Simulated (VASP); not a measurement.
# MgO (P6_3/mmc) in VASP: further runs

Runs on MgO. Level: LDA. Tasks: single point.

Everything below comes from runs of VASP 6.6.1. Logs are shortened: lines on timing, memory, paths and dates and some standing lists are left out, and cuts for length are marked.

### 1 The cell of the first run

It takes space group P6_3/mmc (No. 194, hexagonal). The conventional cell has a = 3.281 Å, b = 3.281 Å, c = 4.718 Å, α = 90.00°, β = 90.00°, γ = 120.00°. Mg (site symmetry -6m2) has 5 O at 1.89 to 2.36 Å within 2.5 Å. Within 2.5 Å of O (site symmetry -6m2) lie 5 Mg at 1.89 to 2.36 Å.

### 2 Single point, LDA

INCAR reads:

```
ALGO     = Normal         # electronic algorithm
EDIFF    = 1E-6           # SCF threshold, eV
ENCUT    = 600            # plane-wave cutoff, eV
GGA_COMPAT= F            
ISIF     = 2              # what is computed and relaxed
ISMEAR   = 0              # smearing method
LASPH    = T              # aspherical terms in the spheres
LCHARG   = F              # write CHGCAR
LREAL    = F              # projectors in reciprocal space
LWAVE    = F              # write WAVECAR
NBANDS   = 24             # bands
NELM     = 120            # most SCF steps
PREC     = Accurate       # precision mode
SIGMA    = 0.05           # smearing width, eV
```

KPOINTS reads:

```
k-points
0
Gamma
  12 12 6
```

POSCAR reads:

```
MgO
1.0
    3.2808071791      0.0000000000      0.0000000000
   -1.6404035896      2.8412623620      0.0000000000
    0.0000000000      0.0000000000      4.7180247818
Mg O
2 2
Direct
    0.6666666667      0.3333333333      0.7500000000
    0.3333333333      0.6666666667      0.2500000000
    0.6666666667      0.3333333333      0.2500000000
    0.3333333333      0.6666666667      0.7500000000
```

Potentials or basis: VASP PAW LDA potentials, release 64 (Mg_sv, O).

Command:

```
$ cat potpaw_LDA.64/Mg_sv/POTCAR potpaw_LDA.64/O/POTCAR > POTCAR
$ mpirun -np 1 vasp_std > vasp.out
```

OUTCAR:

```text
EDIFF = 1E-6
   ENCUT = 600
   ISIF = 2
   ISMEAR = 0
   LASPH = T
   LREAL = F
   NELM = 120
   PREC = Accurate

 ion  position               nearest neighbor table
   1  0.667  0.333  0.750-   4 1.89   4 1.89   4 1.89
   2  0.333  0.667  0.250-   3 1.89   3 1.89   3 1.89
   3  0.667  0.333  0.250-   2 1.89   2 1.89   2 1.89
   4  0.333  0.667  0.750-   1 1.89   1 1.89   1 1.89

  LATTYP: Found a hexagonal cell.
 ALAT       =     3.2808071791
 C/A-ratio  =     1.4380682936

  Lattice vectors:

 A1 = (   3.2808071791,   0.0000000000,   0.0000000000)
 A2 = (  -1.6404035896,   2.8412623620,   0.0000000000)
 A3 = (   0.0000000000,   0.0000000000,   4.7180247818)

Analysis of symmetry for initial positions (statically):
=====================================================================
 Subroutine PRICEL returns:
 Original cell was already a primitive cell.

 Routine SETGRP: Setting up the symmetry group for a
 hexagonal supercell.

 Subroutine GETGRP returns: Found 24 space group operations
 (whereof 12 operations were pure point group operations)
 out of a pool of 24 trial point group operations.

The static configuration has the point symmetry D_3d.
 The point group associated with its full space group is D_6h.

Analysis of symmetry for dynamics (positions and initial velocities):
=====================================================================
 Subroutine PRICEL returns:
 Original cell was already a primitive cell.

 Routine SETGRP: Setting up the symmetry group for a
 hexagonal supercell.

 Subroutine GETGRP returns: Found 24 space group operations
 (whereof 12 operations were pure point group operations)
 out of a pool of 24 trial point group operations.

The dynamic configuration has the point symmetry D_3d.
 The point group associated with its full space group is D_6h.

 Subroutine INISYM returns: Found 24 space group operations
 (whereof 12 operations are pure point group operations),
 and found     1 'primitive' translations

----------------------------------------------------------------------------------------

                                     Primitive cell

  volume of cell :      43.9797

  direct lattice vectors                    reciprocal lattice vectors
     3.280807179  0.000000000  0.000000000     0.304803039  0.175978117  0.000000000
    -1.640403590  2.841262362  0.000000000     0.000000000  0.351956234  0.000000000
     0.000000000  0.000000000  4.718024782     0.000000000  0.000000000  0.211953105

  length of vectors
     3.280807179  3.280807179  4.718024782     0.351956234  0.351956234  0.211953105

  position of ions in fractional coordinates (direct lattice)
     0.666666667  0.333333333  0.750000000
     0.333333333  0.666666667  0.250000000
     0.666666667  0.333333333  0.250000000
     0.333333333  0.666666667  0.750000000

  ion indices of the primitive-cell ions
   primitive index   ion index
                 1           1
                 2           2
                 3           3
                 4           4

----------------------------------------------------------------------------------------

 KPOINTS: k-points

Automatic generation of k-mesh.
 Grid dimensions read from file:
 generate k-points for:   12   12    6

 Generating k-lattice:

  Cartesian coordinates                     Fractional coordinates (reciprocal lattice)
     0.025400253  0.014664843  0.000000000     0.083333333  0.000000000  0.000000000
     0.000000000  0.029329686  0.000000000     0.000000000  0.083333333  0.000000000
     0.000000000  0.000000000  0.035325517     0.000000000  0.000000000  0.166666667

  Length of vectors
     0.029329686  0.029329686  0.035325517

  Shift w.r.t. Gamma in fractional coordinates (k-lattice)
     0.000000000  0.000000000  0.000000000

 Subroutine IBZKPT returns following result:
 ===========================================

 Found     76 irreducible k-points:

 Following reciprocal coordinates:
            Coordinates               Weight
  0.000000  0.000000  0.000000      1.000000
  0.083333  0.000000  0.000000      6.000000
  0.166667  0.000000  0.000000      6.000000
  0.250000  0.000000  0.000000      6.000000
  0.333333  0.000000  0.000000      6.000000
  0.416667  0.000000  0.000000      6.000000
[... 16 lines left out ...]
  0.250000  0.000000  0.166667     12.000000
  0.333333  0.000000  0.166667     12.000000
 [... further k-points ...]
   k-points           NKPTS =     76   k-points in BZ     NKDIM =     76   number of bands    NBANDS=     24
   number of dos      NEDOS =    301   number of ions     NIONS =      4
   total plane-waves  NPLWV =  31360
   dimension x,y,z NGX =    28 NGY =   28 NGZ =   40
   dimension x,y,z NGXF=    56 NGYF=   56 NGZF=   80
   ions per type =               2   2
   NGX,Y,Z   is equivalent  to a cutoff of  14.19, 14.19, 14.09 a.u.
   NGXF,Y,Z  is equivalent  to a cutoff of  28.38, 28.38, 28.19 a.u.
 SYSTEM =  unknown system
   PREC   = accura    normal or accurate (medium, high low for compatibility)
   ISTART =      0    job   : 0-new  1-cont  2-samecut
   ICHARG =      2    charge: 1-file 2-atom 10-const
   ISPIN  =      1    spin polarized calculation?
   LNONCOLLINEAR =      F non collinear calculations
   LSORBIT =      F    spin-orbit coupling
   LASPH  =      T    aspherical Exc in radial PAW
   ENCUT  =  600.0 eV  44.10 Ry    6.64 a.u.   6.55  6.55  9.42*2*pi/ulx,y,z
   NELM   =    120;   NELMIN=  2; NELMDL= -5     # of ELM steps
   EDIFF  = 0.1E-05   stopping-criterion for ELM
   LREAL  =      F    real-space projection
   EDIFFG = 0.1E-04   stopping-criterion for IOM
   NSW    =      0    number of steps for IOM
   IBRION =     -1    ionic relax: 0-MD 1-quasi-New 2-CG
   NFREE  =      0    steps in history (QN), initial steepest desc. (CG)
   ISIF   =      2    stress and relaxation
   ISYM   =      2    0-nonsym 1-usesym 2-fastsym
   POTIM  = 0.5000    time-step for ionic-motion
   TEBEG  =    0.0;   TEEND  =   0.0 temperature during run
   PSTRESS=    0.0 pullay stress
   NELECT =      32.0000    total number of electrons
   NUPDOWN=      -1.0000    fix difference up-down
   EMIN   =  10.00;   EMAX   =-10.00  energy-range for DOS
   EFERMI =   0.00;   METHOD = LEGACY
   ISMEAR =     0;   SIGMA  =   0.05  broadening in eV -4-tet -1-fermi 0-gaus
   EFERMI_NEDOS =   21; number of points for ismear=-14 and -15
   IALGO  =     38    algorithm
   IMIX   =      4    mixing-type and parameters
     AMIX     =   0.40;   BMIX     =  1.00
     AMIX_MAG =   1.60;   BMIX_MAG =  1.00
  volume/ion in A,a.u.               =      10.99        74.20
  Fermi-wavevector in a.u.,A,eV,Ry     =   1.472451  2.782528 29.498938  2.168111
  Thomas-Fermi vector in A             =   2.587464
   LORBIT       =      0    0 simple, 1 ext, 2 COOP (PROOUT), +10 PAW based schemes
   GGA     = CA    functional components
   LHFCALC =     F    Hartree Fock is set to
   AEXX    =    0.0000 exact exchange contribution
   IVDW    =     0    specifies the selected vdW correction
   LEPSILON=     F    determine dielectric tensor
   LRPA    =     F    only Hartree local field effects (RPA)
 non-spin polarized calculation
 Gauss-broadening in eV      SIGMA  =   0.05
  energy-cutoff  :      600.00
  volume of cell :       43.98
 maximum number of plane-waves:      1497
 NGX is ok and might be reduce to    28
   NGX = 13   NGY = 13   NGZ = 19

 number of electron      32.0000005 magnetization

 Free energy of the ion-electron system (eV)
  ---------------------------------------------------
  ext. energy  EPLUGINS =         0.00000000
  ---------------------------------------------------
  free energy    TOTEN  =       -25.71140535 eV

  energy without entropy =      -25.71140535  energy(sigma->0) =      -25.71140535

 E-fermi :   1.9835     XC(G=0): -10.8967

 val. band max:        1.5326644344   @ k =   0.0000   0.0000   0.0000
 cond. band min:       4.7336872256   @ k =   0.0000   0.0000   0.0000
 fundamental gap:      3.2010227911
 Fermi energy:         1.9835115792

 k-point     1 :       0.0000    0.0000    0.0000
  band No.  band energies     occupation
      1     -69.7499      2.00000
      2     -69.7421      2.00000
      3     -37.3243      2.00000
      4     -37.2627      2.00000
      5     -37.2347      2.00000
      6     -37.2347      2.00000
[... 16 lines left out ...]
     23      17.4903      0.00000
     24      17.4903      0.00000

 k-point     2 :       0.0833    0.0000    0.0000
  band No.  band energies     occupation
      1     -69.7497      2.00000
      2     -69.7421      2.00000
      3     -37.3232      2.00000
      4     -37.2635      2.00000
      5     -37.2371      2.00000
      6     -37.2355      2.00000
[... 16 lines left out ...]
     23      17.0448      0.00000
     24      17.2366      0.00000

 k-point     3 :       0.1667    0.0000    0.0000
  band No.  band energies     occupation
      1     -69.7489      2.00000
      2     -69.7421      2.00000
      3     -37.3199      2.00000
      4     -37.2656      2.00000
      5     -37.2436      2.00000
      6     -37.2377      2.00000
[... 16 lines left out ...]
     23      15.9696      0.00000
     24      16.3542      0.00000

 k-point     4 :       0.2500    0.0000    0.0000
  band No.  band energies     occupation
      1     -69.7479      2.00000
      2     -69.7421      2.00000
      3     -37.3149      2.00000
      4     -37.2690      2.00000
      5     -37.2527      2.00000
      6     -37.2405      2.00000
[... 16 lines left out ...]
     23      15.5632      0.00000
     24      16.0809      0.00000

 k-point     5 :       0.3333    0.0000    0.0000
  band No.  band energies     occupation
      1     -69.7467      2.00000
      2     -69.7422      2.00000
      3     -37.3089      2.00000
      4     -37.2735      2.00000
      5     -37.2618      2.00000
      6     -37.2502      2.00000
[... 451 lines left out ...]
 k-point    22 :       0.1667    0.0000    0.1667
  band No.  band energies     occupation
      1     -69.7484      2.00000
      2     -69.7426      2.00000
      3     -37.3168      2.00000
      4     -37.2702      2.00000
      5     -37.2423      2.00000
      6     -37.2366      2.00000
[... 16 lines left out ...]
     23      16.2251      0.00000
     24      16.4174      0.00000

 k-point    23 :       0.2500    0.0000    0.1667
  band No.  band energies     occupation
      1     -69.7475      2.00000
      2     -69.7424      2.00000
      3     -37.3130      2.00000
      4     -37.2743      2.00000
      5     -37.2506      2.00000
      6     -37.2393      2.00000
[... 16 lines left out ...]
     23      15.5382      0.00000
     24      16.1765      0.00000

 k-point    24 :       0.3333    0.0000    0.1667
  band No.  band energies     occupation
      1     -69.7464      2.00000
      2     -69.7425      2.00000
      3     -37.3086      2.00000
      4     -37.2794      2.00000
      5     -37.2587      2.00000
      6     -37.2475      2.00000
[... 16 lines left out ...]
     23      15.1201      0.00000
     24      16.5002      0.00000

 [... further k-points ...]
[... 5 lines left out ...]
  --------------------------------------------------------------------------------------
  -------------------------------------------------------------------------------------
  Total        3.2657210      3.2657210     -3.7564486     -0.0000000      0.0000000      0.0000000
  in kB      118.9699843    118.9699843   -136.8471525     -0.0000000      0.0000000      0.0000000
  external PRESSURE =      33.6976054 kB  Pullay stress =       0.0000000 kB

 VOLUME and BASIS-vectors are now :
 -----------------------------------------------------------------------------
  energy-cutoff  :      600.00
  volume of cell :       43.98
      direct lattice vectors                 reciprocal lattice vectors
     3.280807179  0.000000000  0.000000000     0.304803039  0.175978117  0.000000000
    -1.640403590  2.841262362  0.000000000     0.000000000  0.351956234  0.000000000
     0.000000000  0.000000000  4.718024782     0.000000000  0.000000000  0.211953105

 POSITION                                       TOTAL-FORCE (eV/Angst)
 -----------------------------------------------------------------------------------
      1.64040      0.94709      3.53852        -0.000000     -0.000000      0.000000
     -0.00000      1.89417      1.17951        -0.000000     -0.000000      0.000000
      1.64040      0.94709      1.17951         0.000000     -0.000000      0.000000
     -0.00000      1.89417      3.53852        -0.000000      0.000000      0.000000
 -----------------------------------------------------------------------------------
    total drift:                               -0.000000      0.000000     -0.000000

  FREE ENERGIE OF THE ION-ELECTRON SYSTEM (eV)
  ---------------------------------------------------
  free  energy   TOTEN  =       -25.7114053530 eV

  energy  without entropy=      -25.7114053530  energy(sigma->0) =      -25.71140535
```

Wall time 38 s (1 thread of Intel Xeon 6975P-C (Granite Rapids), shared host); peak memory 0.2 GiB.

What came out:

```yaml
Free_energy: -25.7114 eV
Pressure: 3.4 GPa
Band_gap_on_the_k_mesh: 3.20 eV, direct
```

Caveat: the cutoff is under 1.25 times the usual one of these potentials, so pressure, stress and relaxed cells hold a basis-set (Pulay) error. A k mesh can miss the band edges.

### 3 Single point, LDA

INCAR reads:

```
SYSTEM = MgO
  PREC = Accurate
  ENCUT = 600
  EDIFF = 1E-6
  ISMEAR = 0
  SIGMA = 0.05
  LREAL = .False.
  LASPH = .True.
  NELM = 120
  ALGO = Normal
  ISIF = 2
  LWAVE = .False.
  LCHARG = .True.
  LELF = .True.
  LVHAR = .True.
  NBANDS = 24
  GGA_COMPAT = .False.
```

KPOINTS reads:

```
regular mesh
0
Gamma
  12 12 6
  0 0 0
```

POSCAR reads:

```
MgO
1.0
    3.3773564079      0.0000000000      0.0000000000
   -1.6886782040      2.9248764469      0.0000000000
    0.0000000000      0.0000000000      4.4521300693
Mg O
2 2
Direct
    0.6666666667      0.3333333333      0.7500000000
    0.3333333333      0.6666666667      0.2500000000
    0.6666666667      0.3333333333      0.2500000000
    0.3333333333      0.6666666667      0.7500000000
```

Potentials or basis: VASP PAW LDA potentials, release 64 (Mg_sv, O).

Command:

```
$ cat potpaw_LDA.64/Mg_sv/POTCAR potpaw_LDA.64/O/POTCAR > POTCAR
$ mpirun -np 1 vasp_std > vasp.out
```

Run time: 38 s. Hardware: 1 thread of Intel Xeon 6975P-C (Granite Rapids), shared host; peak memory 0.2 GiB.

Results (log left out):

```
Free energy            : -26.0306 eV
Pressure               : -2.0 GPa
Band gap on the k mesh : 3.25 eV, direct
```

Stress tensor (GPa, compression positive):
```
  2.82   0.00   0.00
  0.00   2.82   0.00
  0.00   0.00 -11.60
```

Levels at points of the mesh, in eV from the valence-band top:
```
           k point  band 14  band 15  band 16  band 17  band 18  band 19
(0.00, 0.00, 0.00)    -1.02    -1.02     0.00     3.25     8.97    11.15
(0.50, 0.00, 0.00)    -2.27    -1.36    -0.83     6.98     8.63     8.96
(0.00, 0.00, 0.50)    -1.38    -1.38    -1.38     6.18     6.18    13.23
(0.50, 0.00, 0.50)    -1.63    -1.02    -1.02     7.02     7.02    11.48
```

Caveat: the cutoff is under 1.25 times the usual one of these potentials, so pressure, stress and relaxed cells hold a basis-set (Pulay) error. A k mesh can miss the band edges.

Follow-up:

A setting needs another look in the VASP runs behind these results. With these potentials the plane-wave cutoff is too low for an accurate stress. An incomplete basis shows most in the stress, where it acts as a false pressure (Pulay stress), and so also in a relaxed cell. The usual choice for stresses is about 1.3 times the largest ENMAX.

Each run in the table below was done again with the change shown and all else as before.

| run | change | quantity | first run | second run |
| --- | --- | --- | --- | --- |
| MgO, LDA, 12×12×6 mesh, Mg_sv | ENCUT 600 → 650 | pressure (GPa) | 3.37 | 3.03 |
| MgO, LDA, 12×12×6 mesh, Mg_sv, LELF .TRUE., LVHAR .TRUE. | ENCUT 600 → 650 | pressure (GPa) | -1.99 | -2.31 |

As far as this setting goes, the second runs' values are the better ones. The other settings and the input cells are as before, and weren't tested. What the text above works out from the first values needs another look.

All runs used VASP 6.6.1, the later ones in a build with local bug fixes that don't change this comparison. The second runs took 31 s to 40 s each on one core of an Intel Xeon, on a shared host.
